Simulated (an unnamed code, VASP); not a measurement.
# Cross-check of Te2Mo between VASP and the unnamed code, part 2 of 2

One calculation is typed for both programs; each brings its own data sets. How far apart do they land? The cell is taken from a series of runs on this material, whose earlier steps may have relaxed, scaled, displaced or heated it; both programs get it as it stands.

VASP 6.6.1 and the unnamed code.

So far: The starting structure; VASP: G0W0 gap, PBEsol.

## 3. The unnamed code: G0W0 gap, PBEsol

Level of this step: the unnamed code beside VASP: G0W0 on Kohn-Sham DFT, plane waves, PBEsol (unnamed code).

The unnamed code runs on its default PAW (the set named soft_2) files.

The same cell, functional and mesh now go to the unnamed code, which takes its cutoff from its data sets.

Input file input.yaml:

```yaml
crystal:
  lattice:
    - [3.4387698212, 0.0, 0.0]
    - [-1.7193849106, 2.9780620229, 0.0]
    - [0.0, 0.0, 43.8]
  atoms:
    - { symbol: Mo, position: [0.3333333333, 0.6666666667, 0.4238334462] }
    - { symbol: Te, position: [0.6666666667, 0.3333333333, 0.4653560059] }
    - { symbol: Te, position: [0.6666666667, 0.3333333333, 0.3824001195] }
    - { symbol: Mo, position: [0.6666666667, 0.3333333333, 0.5761665538] }
    - { symbol: Te, position: [0.3333333333, 0.6666666667, 0.6175998805] }
    - { symbol: Te, position: [0.3333333333, 0.6666666667, 0.5346439941] }
  periodic: [true, true, false]
kpoints:
  mp_grid: { grid: [9, 9, 1] }
hamiltonian:
  xc: pbesol
scf:
  occupations: { method: fixed }
gw:
  n_empty_bands: 238
  ecut_chi: 38
  qp_bands: [v2, c2]
  qp_kpoints: band_edges
  screening: { model: contour_deformation }
```

Launch:

```console
$ dft run input.yaml --threads 3 --pin off --max-ram 92160MiB --backend cuda --events-out ev --progress --plain --runs-dir out --devices 1 --max-vram 13GiB
```

Numbers of over 12 decimals in the logs are rounded to 6 here.

The program printed:

```text
GPUs: using 1 of 1 available (devices: 1).
Engine: dft, x86_64-unknown-linux-gnu
Pseudopotentials: kind: paw
Pseudopotential: Mo, paw, valence charge 14, recommended cutoff 420 eV (normal), Mo.paw
Pseudopotential: Te, paw, valence charge 16, recommended cutoff 420 eV (normal), Te.paw
Functional definition: PBEsol
  exchange = pbesol_x
  correlation = pbesol_c
device memory: the entry about to start is reckoned to put 4.6 GiB on a device that reports 32.8 GiB free (of which the cap on the GPU budget leaves the run 13.0 GiB)
GPU FFT provider: cuFFT
GPU libraries: cuBLAS 13.8.2, cuFFT 12.4.0, cuSOLVER 12.3.4
Crystal: 6 atoms, lattice volume = 448.550 Å³
Basis set: ecut = 420 eV, 8715 PW (Γ)
Bands: 56, of which v1, the nominal top of the filled ones, is band 46 counted from 1 (45 counted from 0)
Symmetry: 12 space group operations
Space group: P-3m1 (ITA 164), of the structure as read, at distance tolerance 7.7e-5 Å
k-points: 12 of 81
Non-local potential: Mo, projectors of the file, l = 0: 3, l = 1: 2, l = 2: 2, l = 3: 1
Non-local potential: Te, projectors of the file, l = 0: 2, l = 1: 2, l = 2: 2, l = 3: 2
PAW form: soft (Blöchl's): semilocal exchange-correlation on the pseudo side does not see the compensation charge
PAW frozen core: Mo, regenerated for the run's functional, and the local potential with it (the file was generated under x = pbe(κ = 0.804, μ = 0.219515), c = pbe(β = 0.066725))
PAW frozen core: Te, regenerated for the run's functional, and the local potential with it (the file was generated under x = pbe(κ = 0.804, μ = 0.219515), c = pbe(β = 0.066725))
PAW one-centre angular grid: Mo, 590 points (default); XC on 64 Gauss nodes
PAW one-centre angular grid: Te, 590 points (default); XC on 64 Gauss nodes
Initial density: superposition of atomic densities (neutral atoms: chi_scale 0, normalization atom), corrected by the library's trained network
Initial wavefunctions: pseudopotential atomic-orbital guess
GPU buffer pool allocated for 172800 grid points (all kernels)
GPU transforms: local potential and band sums: pruned to the plane-wave sphere, on 24×24×300
Functional: x = pbesol(κ = 0.804, μ = 0.123457), c = pbesol(β = 0.046)
SCF iter   1: F=—  HF=-37402.564544 eV  |F-HF|=—  |Δ(HF+E_count)|=         —  Δρ=3.46e-3  dr2=1.17e-1  ethr=1.77e-3  ⟨swp⟩=7.5  Hψ=3049  notcnv=0  defer=87
preconditioner: auto → Resta (q_TF=auto, 2.095 Å⁻¹)  ε∞=2.9  [insulator: Δε(μ)=0.702 eV  Ē_g=7.620 eV  n_scr=28 (ndim 8)  ℏωp=10.5 eV  f_vac=0.675  ε∞_Penn≈2.9  vacuum switching on, ρ_ref=4.2e-3 e/Å³]
SCF iter   2: F=—  HF=-37402.576786 eV  |F-HF|=—  |Δ(HF+E_count)|=   1.22e-2  Δρ=2.42e-3  dr2=2.24e-1  ethr=1.27e-4  ⟨swp⟩=4.3  Hψ=1309  notcnv=0  defer=95
SCF iter   3: F=—  HF=-37402.561087 eV  |F-HF|=—  |Δ(HF+E_count)|=   1.57e-2  Δρ=1.26e-3  dr2=8.83e-3  ethr=1.27e-4  ⟨swp⟩=3.9  Hψ=963  notcnv=0  defer=96
SCF iter   4: F=—  HF=-37402.562256 eV  |F-HF|=—  |Δ(HF+E_count)|=   1.17e-3  Δρ=4.21e-4  dr2=2.30e-3  ethr=9.60e-6  ⟨swp⟩=3.8  Hψ=1209  notcnv=0  defer=96
SCF iter   5: F=—  HF=-37402.562141 eV  |F-HF|=—  |Δ(HF+E_count)|=   1.15e-4  Δρ=1.98e-4  dr2=3.01e-4  ethr=2.50e-6  ⟨swp⟩=3.1  Hψ=980  notcnv=0  defer=94
SCF iter   6: F=—  HF=-37402.562138 eV  |F-HF|=—  |Δ(HF+E_count)|=   3.52e-6  Δρ=5.94e-5  dr2=1.90e-5  ethr=3.27e-7  ⟨swp⟩=3.8  Hψ=1222  notcnv=0  defer=90
SCF iter   7: F=—  HF=-37402.562146 eV  |F-HF|=—  |Δ(HF+E_count)|=   8.68e-6  Δρ=1.91e-5  dr2=2.92e-6  ethr=2.06e-8  ⟨swp⟩=2.9  Hψ=1146  notcnv=0  defer=91
SCF iter   8: F=—  HF=-37402.562149 eV  |F-HF|=—  |Δ(HF+E_count)|=   2.49e-6  Δρ=5.15e-6  dr2=2.73e-7  ethr=3.17e-9  ⟨swp⟩=3.3  Hψ=1297  notcnv=0  defer=91
SCF iter   9: F=-37402.562149 eV  HF=-37402.562149 eV  |F-HF|=1.15e-9  |Δ(HF+E_count)|=   1.46e-7  Δρ=2.05e-6  dr2=2.25e-8  ethr=1.09e-10  ⟨swp⟩=23.1  Hψ=4087  notcnv=0
SCF 1 converged in 9 iterations: F = -37402.562149 eV  dr2 = 2.25e-8
  greatest PAW one-centre occupation: 0.999 electrons in one spin orbital (limit 2), on the Mo atom at site 3 (counted from 0), in its partial waves of l = 0
device memory: the entry about to start is reckoned to put 5.6 GiB (of the 5.7 GiB reckoned in all, the device holds 0.1 GiB already) on a device that reports 35.0 GiB free (of which the cap on the GPU budget leaves the run 12.9 GiB)
NSCF: frozen V_eff on 12 k-points
the band table was solved once the SCF had ended and its energy, with any forces and stress, was formed, with the checks that follow a solve (3657 applications of the Hamiltonian). They found nothing against the state; the energy, forces and stress were not computed again (output.eigenvalues in the input reference)
device memory: the entry about to start is reckoned to put 5.3 GiB on a device that reports 31.3 GiB free (of which the cap on the GPU budget leaves the run 13.0 GiB)
NSCF: frozen V_eff on 12 k-points
G₀W₀ screening: q 1/12
[... further progress lines ...]
device memory: the entry about to start is reckoned to put 1.4 GiB on a device that reports 28.9 GiB free (of which the cap on the GPU budget leaves the run 13.0 GiB)
NSCF: frozen V_eff on 1 k-points
SCF converged after 9 iterations
Free energy (F): -37402.562149 eV
Harris-Foulkes:  -37402.562149 eV  (|F-HF|=1.15e-9)
Internal energy: -37402.562149 eV  (E = F + TS)
E sigma→0 (E₀):  -37402.562149 eV
Fermi energy:    -4.586230 eV
--- Per-component energies (eV) ---
  E_band       = -2725.514614
  E_kinetic    = 1615.985189
  E_local      = -506847.673946  (includes V_loc(G=0)·N_el)
  E_nonlocal   = -938.908608
  E_hartree    = 253069.538083
  E_xc         = -862.723485
  E_vxc        = -879.513702  (∫ρ·V_xc dr)
  E_paw        = -24628.894004  (= ΣΔE_a)
  E_vpaw       = -1814.415172  (= ΣTr[D̂ρ^β])
  E_aug_tail   = -0.000620  (compensation charges beyond the density's cutoff)
  E_ewald      = 241188.197382
  E_core_change = 1.917859  (= ΣΔE_core)
  E_smearing   = -0.000000  (= −TS)
  E_closure    = 0.000000  (closes the sum)
  Σ components = -37402.562149   (vs F -37402.562149, Δ=0.00e0)
--- Band table (eV; the first three rows and the last of 12) ---
  k-point 0: bands = [... 42 lower, -5.6627, -5.6301, -5.6301, -4.5862, -1.6038 (-1.6038°), -1.6038 (-1.6038°), -1.4205 (-1.4205°), -1.4205 (-1.4205°), ... 6 higher]
  k-point 1: bands = [... 42 lower, -5.8122, -5.6156, -5.5909, -4.7125, -2.2119, -2.1401, -2.1062, -2.0000, ... 6 higher]
  k-point 2: bands = [... 42 lower, -5.8563, -5.8557, -5.7768, -5.4848, -3.2697, -3.0337, -2.6124, -2.5305, ... 6 higher]
  k-point 11: bands = [... 42 lower, -6.7037, -6.7037, -5.0419, -4.8121, -3.5493, -3.5493, -3.5223, -2.7950, ... 6 higher]
  ° read free of the cell's end (the report's vacuum.weakly_bound_levels)
--- G₀W₀: contour deformation, 7 samples at zero and on the imaginary axis and 2 off it, 81 q-points, 238 empty bands' worth ---
  eigenvalues of the whole cell's RPA ε∞ on this k-mesh (on a slab, of 1 + 4πα/V) = 1.2819, 7.0436, 7.0436; static W/v taken at q = 0 is 0.297992
  bands read: the sum over 284 bands ends inside a degenerate multiplet in 1 slot, whose members it reads at an even weight; the widest, k=0: bands 284 to 285 (counted from 1) at 1/2 each
  gw.qp_kpoints: band_edges: 10 of 12 stored k-points solved, in 1 pass; an edge of the gap read off the rows below is read off those points alone
    valence top: of the k-points left out ik 5 came nearest to being solved in a further pass, in band 46 (counted from 1, as in the quasiparticle table): it holds the edge there only if its correction is more favourable than any solved in that band by at least 0.471 eV; those differ by 0.205 eV
    conduction bottom: of the k-points left out ik 2 came nearest to being solved in a further pass, in band 47 (counted from 1, as in the quasiparticle table): it holds the edge there only if its correction is more favourable than any solved in that band by at least 0.565 eV; those differ by 0.207 eV
    ik  band        ε_KS         Σx   Σc(E_QP)       V_xc       Z   E_QP_lin       E_QP  E_QP is
     0    45     -5.6301   -19.9481     1.3415   -19.2449  0.7266    -5.0003    -4.9919  root
     0    46     -4.5862   -18.0476     0.8402   -17.7191  0.7421    -4.0788    -4.0745  root
     0    47     -1.6038   -12.7165    -3.4766   -17.0659  0.7287    -0.7022    -0.7310  root
     0    48     -1.6038   -12.7165    -3.4766   -17.0659  0.7287    -0.7022    -0.7310  root
     1    45     -5.5909   -18.0161     1.3943   -17.0262  0.7298    -5.1903    -5.1865  root
     1    46     -4.7125   -17.7301     0.9906   -17.1984  0.7470    -4.2573    -4.2536  root
     1    47     -2.2119   -12.9976    -3.4692   -17.3622  0.7323    -1.2853    -1.3165  root
     1    48     -2.1401   -12.6461    -3.4924   -17.0138  0.7258    -1.2319    -1.2648  root
     3    45     -5.4428   -17.9758     1.4728   -16.9180  0.7317    -5.0321    -5.0278  root
     3    46     -5.3026   -18.2670     1.3488   -17.3840  0.7315    -4.8417    -4.8368  root
     3    47     -3.4864   -13.9695    -3.4640   -18.3444  0.7232    -2.5421    -2.5755  root
     3    48     -3.1629   -13.7411    -3.6132   -18.2533  0.7189    -2.2261    -2.2639  root
     4    45     -5.1728   -16.7512     1.3899   -15.6681  0.7489    -4.8682    -4.8661  root
     4    46     -4.9110   -17.1018     1.2519   -16.2216  0.7503    -4.5420    -4.5392  root
     4    47     -3.2458   -16.0296    -3.5835   -20.6644  0.7074    -2.1420    -2.1946  root
     4    48     -3.1852   -14.4532    -3.8318   -19.2355  0.7107    -2.1900    -2.2347  root
     6    45     -5.4867   -18.7709     1.3945   -17.8826  0.7166    -4.9868    -4.9804  root
     6    46     -5.3508   -18.8452     1.3248   -18.0469  0.7213    -4.8308    -4.8244  root
     6    47     -3.7633   -13.4031    -3.0129   -17.2599  0.7357    -2.8979    -2.9195  root
     6    48     -3.3146   -13.3545    -3.2864   -17.5103  0.7294    -2.4146    -2.4452  root
     7    45     -5.2809   -17.6180     1.1965   -16.8475  0.7276    -4.8591    -4.8549  root
     7    46     -5.1157   -17.8168     1.1661   -17.1043  0.7319    -4.6663    -4.6620  root
     7    47     -3.6198   -14.2143    -3.2679   -18.3933  0.7253    -2.6782    -2.7088  root
     7    48     -3.1926   -14.3256    -3.4486   -18.6985  0.7184    -2.2291    -2.2683  root
[...]
10    45     -5.2064   -17.5877     0.9185   -17.1407  0.7197    -4.7398    -4.7350  root
    10    46     -4.9951   -18.0234     0.8086   -17.7476  0.7214    -4.4677    -4.4622  root
    10    47     -3.4930   -14.7327    -3.3929   -19.0706  0.7198    -2.5117    -2.5480  root
    10    48     -3.2562   -15.3239    -3.6724   -19.9900  0.7091    -2.2142    -2.2625  root
    11    45     -5.0419   -17.6734     0.7325   -17.4452  0.7193    -4.5425    -4.5376  root
    11    46     -4.8121   -18.1853     0.6019   -18.1598  0.7197    -4.2412    -4.2357  root
    11    47     -3.5493   -15.3820    -3.4738   -19.8557  0.7143    -2.5086    -2.5495  root
    11    48     -3.5493   -15.3820    -3.4738   -19.8557  0.7143    -2.5086    -2.5495  root
```

The job ended after 95 s (1 × NVIDIA H100 80GB HBM3 (shared by up to 6 runs) with 3 threads of AMD EPYC 7R13 (Zen 3), shared host; peak memory 1.9 GiB).

The column dr2 measures how far the density is from self-consistency, as an energy; F and HF (Harris–Foulkes) agree once it is small.

## 4. Differences

Known differences besides the potentials themselves: fixed occupations in the unnamed code, narrow Gaussian smearing in VASP; the unnamed code cuts the interaction across the vacuum, VASP repeats the sheet without a dipole correction; the data sets hold 92 valence electrons in the unnamed code (on its default PAW (the set named soft_2) files) and 52 in VASP; the cutoff is 420 eV in the unnamed code and 370 eV in VASP; the unnamed code makes its cores anew for this functional, VASP keeps those of its PBE data sets; the unnamed code integrates over frequency by contour deformation, VASP on a grid of NOMEGA points; the unnamed code's G0W0 levels solve the quasiparticle equation, VASP's are linearised. Total energies have different zeros and are not compared.

Both answers:

| quantity | unnamed code | VASP | difference |
| --- | --- | --- | --- |
| G0W0 gap on the mesh (eV) | 1.08 | 1.29 | -0.21 |
| Kohn-Sham gap under it (eV) | 0.74 | 0.73 | +0.01 |

VASP's log warns that its frequency grid doesn't suit quasiparticle energies on this mesh. Where the cell holds vacuum, a pressure given here is an average over it and none of the material.

## 5. What came out

```
difference in G0W0 gap on the mesh (G0W0 gap, PBEsol) : -0.21 eV
```

What this shows: The difference in G0W0 gap on the mesh is -0.21 eV (G0W0 gap, PBEsol). The data sets hold unlike numbers of valence electrons (92 in the unnamed code and 52 in VASP), so part of the differences may come from the potentials. What causes the difference of the G0W0 gap, PBEsol pair stays open here. Such differences can come from data sets, numerical settings and the points named under the comparisons, not from the functional's error against experiment.

## A fault in the set-up: too few frequencies

The run discussed here is from an earlier part, so its input isn't shown above.

The log of VASP's G0W0 run holds a warning that should have been acted on:

```text
 -----------------------------------------------------------------------------
|                                                                             |
|           W    W    AA    RRRRR   N    N  II  N    N   GGGG   !!!           |
|           W    W   A  A   R    R  NN   N  II  NN   N  G    G  !!!           |
|           W    W  A    A  R    R  N N  N  II  N N  N  G       !!!           |
|           W WW W  AAAAAA  RRRRR   N  N N  II  N  N N  G  GGG   !            |
|           WW  WW  A    A  R   R   N   NN  II  N   NN  G    G                |
|           W    W  A    A  R    R  N    N  II  N    N   GGGG   !!!           |
|                                                                             |
|     Automatic setting of frequency mesh for GW failed. Frequency mesh       |
|     properly not suitable for determining QP energies. Consider             |
|     increasing number of kpoints.                                           |
|                                                                             |
 -----------------------------------------------------------------------------
```

With NOMEGA = 64 and the range left to VASP, the grid reaches 126 eV, and near 10 eV its points lie 0.55 eV apart. Its first step, 0.65 eV, is too large beside a starting gap of 0.73 eV. The warning suggests more k points, but the grid itself can be refined on the same mesh. Unless CSHIFT is set, fewer frequencies also mean a wider broadening of the response, and a wide broadening shifts the quasiparticle levels.

The cure is more frequencies, with the end of the grid's dense part (OMEGAMAX) set by hand. CSHIFT is fixed as well, or the broadening would change with every grid. After a fresh ground state and empty bands, the GW step runs with these changes:

```diff
-NOMEGA = 64
+NOMEGA = 384
+MAXMEM = 1400
+OMEGAMAX = 30
+CSHIFT = 0.2
```

MAXMEM only caps each rank's memory. The series that tests it:

| run | NOMEGA | OMEGAMAX (eV) | CSHIFT (eV) | spacing near 10 eV (eV) | grid warning | gap (eV) |
| --- | --- | --- | --- | --- | --- | --- |
| first run | 64 | default | default | 0.55 | yes | 1.294 |
| the same again | 64 | default | default | 0.55 | yes | 1.294 |
| test | 192 | 30 | 0.4 | 0.28 | no | 1.174 |
| test | 192 | 30 | 0.2 | 0.28 | no | 1.145 |
| rerun | 384 | 30 | 0.2 | 0.14 | no | 1.150 |

Doubling the grid from 192 to 384 points moves the gap by 5 meV, and the warning is gone. Halving the broadening from 0.4 to 0.2 eV moves it by 29 meV. The rerun is thus converged in the frequency integration to about 0.03 eV. The first run was on 16 MPI ranks of AMD EPYC 9R45 (Zen 5), shared host. The new runs used another build of VASP 6.6.1, on 16 MPI ranks of AMD EPYC (Zen 3) in a virtual machine, shared host.

The quasiparticle gap on this mesh is 1.15 eV, not 1.29 eV: the first grid put it 0.14 eV (13 %) too high. The GW correction to the starting gap is +0.42 eV in place of +0.57 eV. Anything else that rests on VASP's first quasiparticle levels still carries the first grid's error. Convergence in the bands, the response cutoff and the k mesh is a separate matter, which this test doesn't settle.

Beside the unnamed code, whose run is unchanged:

| quantity (eV) | unnamed code | VASP, first | VASP, rerun | difference, first | difference, rerun |
| --- | --- | --- | --- | --- | --- |
| G0W0 gap | 1.08 | 1.29 | 1.15 | -0.21 | -0.07 |

The two programs' G0W0 gaps were 0.21 eV apart, and now are 0.07 eV apart. Most of the first difference came from VASP's frequency grid.

[Lines on the potential files, build, host, timing and source positions are cut from VASP's logs without a mark.]

[Logs are printed without paths, hosts, clocks, repeated set-up lines and the standing remarks that a program may print on its own settings, such as how far it seeks lower states.]

[Hosts, paths, dates, database ids (printed as entryN), source tags and the programs' standing remarks are cut or masked in the printed files.]

[VASP runs that did not converge can be left out without a line of their own.]
